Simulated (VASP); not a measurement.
Set up this calculation in VASP 6.6.1, as the native input.

| Property | Result |
| --- | --- |
| Task | dielectric tensor |
| Functional | r2SCAN |
| Potentials or basis | VASP PAW PBE potentials, release 64 (Cd, Te) |
| Cutoff | 520 eV |
| k mesh | 6 × 6 × 6 |
| Occupations | gaussian, width 0.01 eV |
| Spin | no spin polarisation |
| Dipole correction | no |
| Further INCAR settings | ALGO = Normal; EDIFF = 1e-08 |

The structure of CdTe lies in POSCAR:

```
CdTe
1.0
    0.0000000000      3.2799551162      3.1815564627
    3.2799551162      0.0000000000      3.1815564627
    3.2799551162      3.2799551162      0.0000000000
Cd Te
1 1
Direct
    0.0000000000      0.0000000000      0.0000000000
    0.2500000000      0.2500000000      0.2500000000
```

This cell differs from its parent crystal: uniaxial z strain -3.0%.

The input as run:

INCAR

```
SYSTEM = CdTe
PREC = Accurate
ENCUT = 520
EDIFF = 1E-8
ISMEAR = 0
SIGMA = 0.01
LREAL = .False.
LASPH = .True.
NELM = 60
ALGO = Normal
ISIF = 2
LWAVE = .False.
LCHARG = .False.
METAGGA = R2SCAN
LMIXTAU = .True.
LCALCEPS = .True.
```

KPOINTS

```
Automatic mesh
0
Gamma
  6 6 6
  0 0 0
```

Potentials or basis: VASP PAW PBE potentials, release 64 (Cd, Te).

Command:

```sh
$ cat potpaw_PBE.64/Cd/POTCAR potpaw_PBE.64/Te/POTCAR > POTCAR
$ mpirun -np 1 vasp_std > vasp.out
```

Results of the run:

```
Band gap on the k mesh                  : 1.19 eV
Electronic dielectric tensor (diagonal) : 7.31, 7.31, 7.16
Born charges (mean of the diagonal)     : Cd +2.19; Te -2.19 e
```

Caveat: the cell differs from its parent crystal (uniaxial z strain -3.0%); spin-orbit coupling is left out, which moves the levels of the heavy elements.

It took 48 min on 1 thread of Intel(R) Xeon(R) Platinum 8488C (Sapphire Rapids), with other jobs on the host, peak memory 0.56 GiB.

Checking the settings:

The output of the VASP run above holds a warning:

```
One or more components of EFIELD_PEAD are too large for comfort. In
all probability, you are too near to the onset of Zener tunneling.
Possible SOLUTIONS:
) Choose a smaller electric field.
) Use a less dense grid of k-points.
```

The finite field is too strong for this gap and k mesh. Near the onset of Zener tunnelling the polarised state is no longer stable, and the response needn't be linear. A weaker field also needs a tight EDIFF, as the signal shrinks with it.

The run was repeated with this line in the INCAR, and nothing else changed:

```
EFIELD_PEAD = 0.002 0.002 0.002
```

The warning no longer appears.

|  | first run | second run |
| --- | --- | --- |
| electronic dielectric constant, mean of the diagonal | 7.26 | 7.22 |
| largest Born charge in size, mean of the diagonal (e) | 2.19 | 2.22 |

With the change the largest Born charge rises by 0.03 e. The weaker field's signal is nearer the noise of the electronic convergence, so the difference is a guide to the uncertainty rather than a correction.

Both runs used VASP 6.6.1, the later one in a build with local bug fixes that don't change this comparison. The second took 31 min on one core of an Intel Xeon Platinum 8375C, on a shared host.
